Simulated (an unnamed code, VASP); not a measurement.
# AlOs (Al-Os stack, (111) layers) in two plane-wave programs, part 2 of 2

Aim: how closely do two programs agree when they are given the same cell, functional and k mesh? The cell is taken from a series of runs on this material, whose earlier steps may have relaxed, scaled, displaced or heated it; both programs get it as it stands.

VASP 6.6.1 and the unnamed code.

So far: Set-up; the unnamed code: zone-centre phonons, LDA.

## (3) VASP: zone-centre phonons, LDA

Level of this step: LDA; plane waves and PAW (Al, Os) (VASP).

The same cell, functional (in two slightly different forms), mesh and smearing now go to VASP, with its own data sets.

Lines of VASP's logs that name or quote its potential files are left out.

INCAR reads:

```
SYSTEM = AlOs
PREC = Accurate
ENCUT = 600
EDIFF = 1E-08
NELM = 120
ISMEAR = -1
SIGMA = 0.1
LREAL = .FALSE.
ALGO = Normal
GGA = CA
NBANDS = 11
LASPH = .TRUE.
LORBIT = 11
LWAVE = .FALSE.
LCHARG = .FALSE.
ISIF = 2
LDIPOL = .TRUE.
IDIPOL = 3
DIPOL = 0.5 0.5 0.234
LVHAR = .TRUE.
IBRION = 8
GGA_COMPAT = .FALSE.
NELMDL = -8
KPAR = 2
```

POSCAR reads:

```
AlOs
1.0
    2.6327948555      0.0000000000      0.0000000000
   -1.3163974278      2.2800672278      0.0000000000
    0.0000000000      0.0000000000     28.2245350189
Al Os
1 1
Direct
    0.0000000000      0.0000000000      0.1963620342
    0.3333333333      0.6666666667      0.2717509034
```

KPOINTS reads:

```
Automatic mesh
0
Gamma
24 24 1
0 0 0
```

Potentials, in the order of the species: Al and Os (LDA family, release 64).

Run with:

```bash
$ mpirun -np 2 vasp_std
```

Numbers of over 12 decimals in the logs are rounded to 6 here.

The log of the run:

```text
[banner, memory and clock lines left out]
running    2 mpi-ranks, on    1 nodes
 distrk:  each k-point on    1 cores,    2 groups
 distr:  one band on    1 cores,    1 groups

 POSCAR found type information on POSCAR AlOs
 POSCAR found :  2 types and       2 ions
 LDA part: xc-table for (Slater(with rela. corr.)+CA(PZ))
 , standard interpolation
 POSCAR, INCAR and KPOINTS ok, starting setup
 FFT: planning ... GRIDC
 FFT: planning ... GRID_SOFT
 FFT: planning ... GRID
 WAVECAR not read
 entering main loop
       N       E                     dE             d eps       ncg     rms          rms(c)
DAV:   1     0.674081886881E+02    0.67408E+02   -0.37706E+03  1342   0.750E+02
DAV:   2    -0.115140847038E+02   -0.78922E+02   -0.70148E+02  2305   0.152E+02
DAV:   3    -0.165142052846E+02   -0.50001E+01   -0.48087E+01  1732   0.439E+01
DAV:   4    -0.166188461312E+02   -0.10464E+00   -0.10335E+00  1809   0.739E+00
DAV:   5    -0.166203381771E+02   -0.14920E-02   -0.14912E-02  1709   0.798E-01
DAV:   6    -0.166203953005E+02   -0.57123E-04   -0.57122E-04  1947   0.130E-01
DAV:   7    -0.166203966608E+02   -0.13603E-05   -0.13608E-05  1860   0.158E-02
DAV:   8    -0.166203967780E+02   -0.11717E-06   -0.11704E-06  2067   0.310E-03    0.204E+01
DAV:   9    -0.163170863511E+02    0.30331E+00   -0.13649E+01  1812   0.206E+01    0.687E+00
DAV:  10    -0.178779716785E+02   -0.15609E+01   -0.40579E+01  1998   0.247E+01    0.902E+00
DAV:  11    -0.153163037863E+02    0.25617E+01   -0.17586E+01  2021   0.197E+01    0.619E-01
DAV:  12    -0.153388166608E+02   -0.22513E-01   -0.33541E-01  1552   0.329E+00    0.521E-01
DAV:  13    -0.153341698862E+02    0.46468E-02   -0.72903E-03  1702   0.618E-01    0.344E-01
DAV:  14    -0.153301311595E+02    0.40387E-02   -0.28421E-03  1608   0.274E-01    0.747E-02
[...]
DAV:  24    -0.153304159803E+02   -0.58807E-05   -0.18858E-07  1573   0.166E-03    0.356E-04
DAV:  25    -0.153304194718E+02   -0.34915E-05   -0.84672E-08  1518   0.991E-04    0.320E-04
DAV:  26    -0.153304200111E+02   -0.53929E-06   -0.70858E-09  1675   0.440E-04    0.993E-05
DAV:  27    -0.153304203912E+02   -0.38008E-06   -0.47805E-09  1328   0.249E-04    0.526E-05
DAV:  28    -0.153304204643E+02   -0.73141E-07   -0.55428E-10  1329   0.979E-05    0.337E-05
DAV:  29    -0.153304205042E+02   -0.39929E-07   -0.43879E-10  1248   0.100E-04    0.117E-05
DAV:  30    -0.153304205167E+02   -0.12508E-07   -0.12602E-10  1140   0.584E-05    0.369E-05
DAV:  31    -0.153304205202E+02   -0.34548E-08    0.86779E-12   995   0.195E-05
   1 F= -.15330421E+02 E0= -.15301276E+02  d E =-.582888E-01
 Linear response reoptimize wavefunctions to high precision
DAV:   1    -0.153304205245E+02   -0.43148E-08   -0.10812E-11  1323   0.260E-05
DAV:   2    -0.153304205245E+02   -0.29104E-10    0.33776E-11   974   0.857E-06
 Linear response DOF=           4
 Linear response progress:
  Degree of freedom:   1/  4
       N       E                     dE             d eps       ncg     rms          rms(c)
RMM:   1    -0.304939856525E-02   -0.30494E-02   -0.29078E-03 12115   0.382E-01
RMM:   2    -0.298794560279E-02    0.61453E-04   -0.70988E-05  9732   0.804E-02    0.442E-02
RMM:   3    -0.293962210504E-02    0.48323E-04   -0.83002E-06 10111   0.222E-02    0.256E-02
RMM:   4    -0.292960305905E-02    0.10019E-04   -0.75282E-06 10611   0.181E-02    0.369E-03
RMM:   5    -0.293041483919E-02   -0.81178E-06   -0.30643E-07 11040   0.402E-03    0.626E-04
RMM:   6    -0.293009108050E-02    0.32376E-06   -0.17532E-08 11284   0.866E-04    0.275E-04
RMM:   7    -0.292998148679E-02    0.10959E-06   -0.23640E-09 11254   0.299E-04    0.220E-04
RMM:   8    -0.292979838583E-02    0.18310E-06   -0.16453E-09 11226   0.208E-04    0.248E-05
RMM:   9    -0.292981054153E-02   -0.12156E-07   -0.11306E-09 11594   0.430E-05    0.910E-06
RMM:  10    -0.292980584203E-02    0.46995E-08   -0.47234E-10 11397   0.167E-05    0.202E-06
 first order change of Fermi-energy   0.41294E-05
 force on displaced ion       1 direction 1 :  -0.963  -0.000  -0.000
 Linear response progress:
  Degree of freedom:   2/  4
       N       E                     dE             d eps       ncg     rms          rms(c)
RMM:   1    -0.247694190817E-01   -0.24769E-01    0.54032E-04  3137   0.936E-01
RMM:   2    -0.247683333589E-01    0.10857E-05   -0.86891E-04  2266   0.262E-01    0.278E-01
RMM:   3    -0.250999076277E-01   -0.33157E-03   -0.15877E-02  2543   0.609E-01    0.351E-01
RMM:   4    -0.209845221131E-01    0.41154E-02   -0.41051E-03  2368   0.373E-01    0.118E-01
RMM:   5    -0.210845212405E-01   -0.99999E-04   -0.15367E-04  2284   0.749E-02    0.801E-02
RMM:   6    -0.210272064294E-01    0.57315E-04   -0.36067E-05  2252   0.372E-02    0.105E-02
RMM:   7    -0.210289274266E-01   -0.17210E-05   -0.21801E-06  2394   0.813E-03    0.368E-03
RMM:   8    -0.210837148834E-01   -0.54787E-04   -0.35599E-06  2356   0.690E-03    0.203E-03
RMM:   9    -0.210984806310E-01   -0.14766E-04   -0.63107E-07  2409   0.232E-03    0.108E-03
RMM:  10    -0.211225403531E-01   -0.24060E-04   -0.24863E-06  2514   0.395E-03    0.394E-04
RMM:  11    -0.211228446720E-01   -0.30432E-06   -0.32598E-07  2543   0.137E-03    0.251E-04
RMM:  12    -0.211248083272E-01   -0.19637E-05   -0.39605E-07  2574   0.133E-03    0.140E-04
RMM:  13    -0.211232528993E-01    0.15554E-05   -0.92993E-08  2567   0.660E-04    0.613E-05
RMM:  14    -0.211225785981E-01    0.67430E-06   -0.37268E-08  2573   0.291E-04    0.371E-05
RMM:  15    -0.211222167929E-01    0.36181E-06   -0.31310E-08  2561   0.159E-04    0.204E-05
RMM:  16    -0.211220926366E-01    0.12416E-06   -0.17557E-08  2546   0.969E-05    0.106E-05
RMM:  17    -0.211222179962E-01   -0.12536E-06   -0.97088E-09  2509   0.400E-05    0.991E-06
RMM:  18    -0.211224312730E-01   -0.21328E-06    0.52423E-09  2492   0.221E-05    0.519E-06
RMM:  19    -0.211227173882E-01   -0.28612E-06    0.99097E-10  2449   0.151E-05    0.363E-06
RMM:  20    -0.211228663197E-01   -0.14893E-06    0.31947E-09  2366   0.868E-06    0.165E-06
RMM:  21    -0.211229134308E-01   -0.47111E-07    0.39783E-10  2260   0.459E-06    0.622E-07
RMM:  22    -0.211229353160E-01   -0.21885E-07    0.98462E-10  2164   0.345E-06    0.309E-07
RMM:  23    -0.211229386615E-01   -0.33456E-08    0.61553E-10  1705   0.214E-06    0.950E-08
 first order change of Fermi-energy  -0.46509E+00
 force on displaced ion       1 direction 3 :  -0.000   0.000  -0.461
 Linear response progress:
  Degree of freedom:   3/  4
       N       E                     dE             d eps       ncg     rms          rms(c)
RMM:   1    -0.192715663858E+00   -0.19272E+00   -0.10452E-01 11351   0.259E+00
RMM:   2    -0.192447831082E+00    0.26783E-03   -0.11701E-03  9628   0.298E-01    0.142E-01
RMM:   3    -0.191239426800E+00    0.12084E-02   -0.44898E-04  9767   0.140E-01    0.780E-02
RMM:   4    -0.190507358873E+00    0.73207E-03   -0.61203E-04  9885   0.165E-01    0.105E-02
RMM:   5    -0.190520262365E+00   -0.12903E-04   -0.58670E-06 10283   0.196E-02    0.154E-03
RMM:   6    -0.190510091663E+00    0.10171E-04   -0.32617E-07 10830   0.343E-03    0.581E-04
RMM:   7    -0.190507293931E+00    0.27977E-05   -0.26635E-08 10948   0.107E-03    0.168E-04
RMM:   8    -0.190506740643E+00    0.55329E-06   -0.41379E-09 11316   0.248E-04    0.852E-05
RMM:   9    -0.190505758601E+00    0.98204E-06   -0.74434E-09 11209   0.158E-04    0.266E-05
RMM:  10    -0.190505746686E+00    0.11914E-07   -0.21691E-08 11578   0.427E-05    0.587E-06
RMM:  11    -0.190505778999E+00   -0.32312E-07    0.49480E-09 11730   0.150E-05    0.205E-06
RMM:  12    -0.190505796886E+00   -0.17888E-07    0.69560E-09 11179   0.726E-06    0.308E-07
RMM:  13    -0.190505796099E+00    0.78735E-09    0.29451E-09  9194   0.567E-06    0.175E-07
 first order change of Fermi-energy   0.28074E-03
 force on displaced ion       2 direction 1 :  -0.962  -0.000  -0.001
 Linear response progress:
  Degree of freedom:   4/  4
       N       E                     dE             d eps       ncg     rms          rms(c)
RMM:   1    -0.319790427312E+00   -0.31979E+00   -0.92061E-02  3123   0.317E+00
RMM:   2    -0.308426075995E+00    0.11364E-01   -0.78432E-03  2293   0.790E-01    0.616E-01
RMM:   3    -0.352734596622E+00   -0.44309E-01   -0.11614E-01  2636   0.174E+00    0.131E+00
RMM:   4    -0.285975181027E+00    0.66759E-01   -0.33952E-02  2282   0.105E+00    0.210E-01
RMM:   5    -0.285681066668E+00    0.29411E-03   -0.32369E-03  2286   0.312E-01    0.393E-02
RMM:   6    -0.285991784068E+00   -0.31072E-03   -0.69689E-05  2301   0.616E-02    0.232E-02
RMM:   7    -0.286296460741E+00   -0.30468E-03   -0.28404E-05  2358   0.314E-02    0.926E-03
RMM:   8    -0.286390045080E+00   -0.93584E-04   -0.49946E-06  2288   0.111E-02    0.395E-03
RMM:   9    -0.286494740610E+00   -0.10470E-03   -0.48923E-06  2390   0.760E-03    0.203E-03
RMM:  10    -0.286550351225E+00   -0.55611E-04   -0.30232E-06  2410   0.513E-03    0.109E-03
RMM:  11    -0.286585814150E+00   -0.35463E-04   -0.30760E-06  2516   0.454E-03    0.533E-04
RMM:  12    -0.286581953364E+00    0.38608E-05   -0.10047E-06  2540   0.238E-03    0.330E-04
RMM:  13    -0.286577157789E+00    0.47956E-05   -0.26805E-07  2563   0.120E-03    0.232E-04
RMM:  14    -0.286568539112E+00    0.86187E-05   -0.16186E-07  2549   0.863E-04    0.889E-05
RMM:  15    -0.286564909830E+00    0.36293E-05   -0.31720E-08  2483   0.351E-04    0.660E-05
RMM:  16    -0.286562610683E+00    0.22991E-05   -0.39940E-08  2529   0.182E-04    0.276E-05
RMM:  17    -0.286561689452E+00    0.92123E-06   -0.12633E-08  2532   0.107E-04    0.957E-06
RMM:  18    -0.286561774273E+00   -0.84821E-07   -0.10360E-08  2505   0.340E-05    0.809E-06
RMM:  19    -0.286562046278E+00   -0.27201E-06   -0.22587E-09  2501   0.333E-05    0.537E-06
RMM:  20    -0.286562346549E+00   -0.30027E-06   -0.84344E-10  2388   0.119E-05    0.346E-06
RMM:  21    -0.286562863651E+00   -0.51710E-06    0.33160E-09  2473   0.146E-05    0.182E-06
RMM:  22    -0.286562999308E+00   -0.13566E-06    0.44714E-09  2338   0.982E-06    0.129E-06
RMM:  23    -0.286563053051E+00   -0.53743E-07    0.34380E-09  2322   0.822E-06    0.238E-07
RMM:  24    -0.286563051802E+00    0.12489E-08    0.31326E-09  1931   0.731E-06    0.130E-07
 first order change of Fermi-energy   0.57440E+00
 force on displaced ion       2 direction 3 :  -0.000  -0.000 -22.925
 Linear response finished
```

From OUTCAR (step 3):

```text
ion  position               nearest neighbor table
   1  0.000  0.000  0.196-   2 2.61   2 2.61   2 2.61
   2  0.333  0.667  0.272-   1 2.61   1 2.61   1 2.61

  LATTYP: Found a hexagonal cell.
 ALAT       =     2.6327948555
 C/A-ratio  =    10.7203700129

 Subroutine GETGRP returns: Found  6 space group operations
 (whereof  6 operations were pure point group operations)

The static configuration has the point symmetry C_3v.

 Found     61 irreducible k-points:

   k-points           NKPTS =     61   k-points in BZ     NKDIM =     61   number of bands    NBANDS=     11

   dimension x,y,z NGX =    24 NGY =   24 NGZ =  240
   dimension x,y,z NGXF=    48 NGYF=   48 NGZF=  480

   ENCUT  =  600.0 eV  44.10 Ry    6.64 a.u.   5.26  5.26 56.37*2*pi/ulx,y,z

   NELECT =      11.0000    total number of electrons

 k-points in reciprocal lattice and weights: Automatic mesh
   0.00000000  0.00000000  0.00000000       0.002
   0.04166667  0.00000000  0.00000000       0.010
   0.08333333 -0.00000000  0.00000000       0.010
   0.12500000  0.00000000  0.00000000       0.010
   0.16666667  0.00000000  0.00000000       0.010
   0.20833333  0.00000000  0.00000000       0.010
   0.25000000  0.00000000  0.00000000       0.010
   0.29166667  0.00000000  0.00000000       0.010
   0.33333333  0.00000000  0.00000000       0.010
[...]
0.33333333  0.29166667  0.00000000       0.021
   0.33333333  0.33333333  0.00000000       0.003

 dipolmoment           0.000000      0.000000      0.040126 electrons x Angstroem

 average (electrostatic) potential at core
       1 -81.1393       2 -55.0935

  Total        0.2178471      0.2178471     -0.1635162     -0.0000000      0.0000000      0.0000000
  in kB        2.0600172      2.0600172     -1.5462508     -0.0000000      0.0000000      0.0000000
  external PRESSURE =       0.8579279 kB  Pullay stress =       0.0000000 kB

  energy-cutoff  :      600.00
  volume of cell :      169.43
      direct lattice vectors                 reciprocal lattice vectors
     2.632794855  0.000000000  0.000000000     0.379824504  0.219291780  0.000000000
    -1.316397428  2.280067228  0.000000000     0.000000000  0.438583559  0.000000000
     0.000000000  0.000000000 28.224535019     0.000000000  0.000000000  0.035430167

 POSITION                                       TOTAL-FORCE (eV/Angst)
 -----------------------------------------------------------------------------------
      0.00000      0.00000      5.54223        -0.000000     -0.000000      0.074060
     -0.00000      1.52004      7.67004         0.000000      0.000000     -0.074060
 -----------------------------------------------------------------------------------
    total drift:                                0.000000      0.000000     -0.000142

 Eigenvectors and eigenvalues of the dynamical matrix
 ----------------------------------------------------

   1 f  =    7.659349 THz    48.125110 2PiTHz  255.488386 cm-1    31.676508 meV
             X         Y         Z           dx          dy          dz
      0.000000  0.000000  5.542227     0.000000    0.000000   -0.590740
     -0.000000  1.520045  7.670043    -0.000000    0.000000    0.806862

   2 f  =    3.156383 THz    19.832142 2PiTHz  105.285617 cm-1    13.053747 meV
             X         Y         Z           dx          dy          dz
      0.000000  0.000000  5.542227     0.755843   -0.551931    0.000000
     -0.000000  1.520045  7.670043    -0.284471    0.207726    0.000000

   3 f  =    3.156383 THz    19.832142 2PiTHz  105.285617 cm-1    13.053747 meV
             X         Y         Z           dx          dy          dz
      0.000000  0.000000  5.542227     0.551931    0.755843    0.000000
     -0.000000  1.520045  7.670043    -0.207726   -0.284471    0.000000

   4 f/i=    0.000761 THz     0.004781 2PiTHz    0.025380 cm-1     0.003147 meV
             X         Y         Z           dx          dy          dz
      0.000000  0.000000  5.542227    -0.351290    0.025870    0.000000
     -0.000000  1.520045  7.670043    -0.933382    0.068738    0.000000

   5 f/i=    0.000761 THz     0.004781 2PiTHz    0.025380 cm-1     0.003147 meV
             X         Y         Z           dx          dy          dz
      0.000000  0.000000  5.542227    -0.025870   -0.351290    0.000000
     -0.000000  1.520045  7.670043    -0.068738   -0.933382    0.000000

   6 f/i=    5.003018 THz    31.434891 2PiTHz  166.882725 cm-1    20.690812 meV
             X         Y         Z           dx          dy          dz
      0.000000  0.000000  5.542227    -0.000000    0.000000    0.806862
     -0.000000  1.520045  7.670043     0.000000    0.000000    0.590740

 ELASTIC MODULI CONTR FROM IONIC RELAXATION (kBar)
 Direction    XX          YY          ZZ          XY          YZ          ZX
 --------------------------------------------------------------------------------
 XX        -111.5175    -84.6105   -153.8189      0.0000     17.8217     -0.0000
 YY         -84.6105   -111.5175   -153.8189      0.0000    -17.8217      0.0000
 ZZ        -153.8189   -153.8189   -241.2735      0.0000      0.0000      0.0000
 XY           0.0000      0.0000      0.0000    -13.4535      0.0000     14.4580
 YZ          17.8217    -17.8217      0.0000      0.0000    -23.6082      0.0000
 ZX          -0.0000      0.0000      0.0000     14.4580      0.0000    -15.5376
 --------------------------------------------------------------------------------

 vacuum level on the upper side and lower side of the slab         3.006         1.796
```

This run has no spin polarisation. Its electron count is odd, so without a moment it is a metal by construction. Energies printed during the response cycles are not total energies of the cell.

## (4) Side by side

Known differences besides the potentials themselves: the two LDA forms differ slightly; the unnamed code cuts the interaction across the vacuum, VASP repeats the sheet with a dipole correction (LDIPOL); the data sets hold 19 valence electrons in the unnamed code (on its default PAW (the set named soft_2) files) and 11 in VASP; the cutoff is 420 eV in the unnamed code and 600 eV in VASP; VASP's log shows a relativistic correction to its local exchange, the unnamed code's none. Total energies have different zeros and are not compared.

The two programs side by side:

| quantity | unnamed code | VASP | difference |
| --- | --- | --- | --- |
| frequency 1 of the sorted lists (cm⁻¹) | 0.0 | -166.9 | +166.9 |

That frequency is where the two lists differ most. Here are all the zone-centre modes by rising frequency (cm⁻¹; imaginary ones negative). Three are rigid translations and should lie at zero:

| program | modes |
| --- | --- |
| unnamed code | 0.0, 0.0, 0.0, 104.9, 104.9, 272.5 |
| VASP | -166.9, 0.0, 0.0, 105.3, 105.3, 255.5 |

Not compared: the zone-centre modes one by one (VASP has an acoustic mode far from zero). Where the cell holds vacuum, a pressure given here is an average over it and none of the material.

## (5) What the set-up changes

Further runs change the set-up of one program: the unnamed code's method, potentials or start, or VASP's data sets, cutoff or form of LDA. The table gives that difference for each run.

| run | frequency 1 of the sorted lists (cm⁻¹) |
| --- | --- |
| as above | 167 |
| VASP with the data sets Al and Os_sv_GW and a cutoff of 500 eV | 520 |

## (6) Summary of results

```yaml
difference_in_frequency_1_of_the_sorted_lists_zone_centre_phonons_lda: 167 cm⁻¹
```

In words: The difference in frequency 1 of the sorted lists is 167 cm⁻¹ (zone-centre phonons, LDA). The data sets hold unlike numbers of valence electrons (19 in the unnamed code and 11 in VASP), so part of the differences may come from the potentials. Zone-centre phonons, LDA, VASP with the data sets Al and Os_sv_GW and a cutoff of 500 eV: the difference in frequency 1 of the sorted lists goes from 167 to 520 cm⁻¹. Such differences can come from data sets, numerical settings and the points named under the comparisons, not from the functional's error against experiment.

## A fault in the set-up: the dipole correction in a response run

The input of VASP's phonon run in step 3 combines linear response (IBRION = 8) with the dipole correction (LDIPOL). VASP doesn't warn of that, but in this version the combination can spoil the modes that move atoms along the normal. The modes show it: a free slab can be moved in any direction at no cost, so three of them must be zero, yet only two lie within 10 cm⁻¹ of zero.

The rerun leaves the dipole correction out. Changes to INCAR:

```diff
-LDIPOL = .TRUE.
-IDIPOL = 3
-DIPOL = 0.5 0.5 0.234
-LVHAR = .TRUE.
-KPAR = 2
+KPAR = 4
```

KPAR shares the k points among the ranks. The runs of the test:

| run | LDIPOL |
| --- | --- |
| first run | on |
| rerun | off |
| finite displacements | on |

The modes in cm⁻¹, with imaginary ones negative and each column sorted, so that a row need not be the same vibration throughout:

| no. | first run | rerun | finite displacements | unnamed code, unchanged |
| --- | --- | --- | --- | --- |
| 1 | -166.9 | -0.1 | 0.0 | 0.0 |
| 2 | 0.0 | 0.0 | 0.0 | 0.0 |
| 3 | 0.0 | 0.0 | 0.0 | 0.0 |
| 4 | 105.3 | 105.3 | 105.2 | 104.9 |
| 5 | 105.3 | 105.3 | 105.2 | 104.9 |
| 6 | 255.5 | 275.3 | 275.4 | 272.5 |

Finite displacements (IBRION = 6) are an independent check, and do work with the dipole correction. Row by row, the rerun and that check differ by at most 0.2 cm⁻¹. Differences are taken before rounding. The first run was on 2 MPI ranks of AMD EPYC 9R45 (Zen 5), shared host. The new runs used another build of VASP 6.6.1, on 4 MPI ranks of AMD EPYC (Zen 4) in a virtual machine, shared host.

The same test was made on these other runs of the study (modes are numbered from the lowest):

| run | quantity | first | rerun |
| --- | --- | --- | --- |
| LDA phonon run, Al + Os_sv_GW | mode 1 (cm⁻¹) | -519.8 | -0.1 |
|  | mode 6 (cm⁻¹) | 537.0 | 274.1 |

The run with the data sets Al and Os_sv_GW had the dipole correction on too, so the difference in frequency given for it above doesn't measure what the data sets change. Row by row, its rerun and the unnamed code differ by at most 1.6 cm⁻¹.

Row by row, the first run and the rerun differ most at no. 1 (-166.9 against -0.1 cm⁻¹) and no. 6 (255.5 against 275.3 cm⁻¹). Row by row, the rerun and the unnamed code differ by at most 2.8 cm⁻¹. These values supersede the first ones. Other numbers and conclusions that rest on the first run may be off too.

[Lines on the potential files, build, host, timing and source positions are cut from VASP's logs without a mark.]

[Logs are printed without paths, hosts, clocks, repeated set-up lines and the standing remarks that a program may print on its own settings, such as how far it seeks lower states.]

[Hosts, paths, dates, database ids (printed as entryN), source tags and the programs' standing remarks are cut or masked in the printed files.]

[VASP runs that did not converge can be left out without a line of their own.]
